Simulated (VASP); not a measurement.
The system is GdO.

```
Gd O
1.0
     0.00000    2.70000    2.70000
     2.70000    0.00000    2.70000
     2.70000    2.70000    0.00000
Gd O
1 1
Direct
  0.00000 0.00000 0.00000
  0.25000 0.25000 0.25000
```

The cell comes from a database or a generator and needn't be the stable form of this composition.

Base run:

- Program: VASP 6.6.1
- Functional: PBEsol
- Potentials or basis: VASP PAW PBE potentials, release 64 (Gd, O)
- Cutoff: 520 eV
- k mesh: 6 × 6 × 6
- Occupations: gaussian, width 0.05 eV
- Spin: no spin polarisation
- Hubbard terms: Gd f U = 4 eV

Its results: pressure -4.1 GPa.

Task: The run is repeated on the same cell with these changes: spin from no spin polarisation to collinear spin, zero start; further incar settings from ALGO = Normal; EDIFF = 1e-06; NBANDS = 19 to ALGO = Normal; EDIFF = 1e-06. What comes out?

Result: Pressure -3.9 GPa; net moment -7.86 μB per cell; site moments Gd -7.06; O +0.01 μB.

Several settings changed at once, so the effect can't be laid on one alone.

Caveats: the PAW data sets were made with another functional, which shifts forces and pressure a little.

Time and hardware: of two timed runs behind this (PBEsol+U single point; inputs of 2 atoms), the shorter took 22 s of wall time and the longer 83 s, on one MPI rank of Intel Xeon Platinum 8375C (Ice Lake). Launch command: `mpirun -np 1 vasp_std > vasp.out`. The hosts were shared with other jobs.

Follow-up:

The output of one of the VASP runs behind these results (GdO, PBEsol+U, 6×6×6 mesh) holds a warning:

```
Your highest band is occupied at some k-points! Unless you are
performing a calculation for an insulator or semiconductor, without
unoccupied bands, you have included TOO FEW BANDS!! Please increase
the parameter NBANDS in file INCAR to ensure that the highest band
is unoccupied at all k-points. It is always recommended to include
a few unoccupied bands to accelerate the convergence of
molecular-dynamics runs (even for insulators or semiconductors),
since the presence of unoccupied bands improves wavefunction
prediction and helps to suppress 'band-crossings'.
```

With 16 bands the highest one wasn't always empty. A run without an empty band can't tell whether further states should be occupied, and if they should, its results are off.

So the calculation was run again with this line in the INCAR, and nothing else changed:

```
NBANDS = 23
```

The warning no longer appears.

|  | first run | second run |
| --- | --- | --- |
| energy per atom, σ → 0 (eV) | -11.2002 | -6.4336 |
| size of the cell's net moment (μB) | 7.86 | 0.00 |

With the change the energy per atom rises by 4.7666 eV and the net moment falls by 7.86 μB. The two runs also end with different moments, so these changes include that of the magnetic state. The second has the higher free energy, so it isn't the ground state, and its values don't replace the first's.

Both runs used VASP 6.6.1, the later one in a build with local bug fixes that don't change this comparison. The second took 35 s on one core of an Intel Xeon 6975P-C, on a shared host.
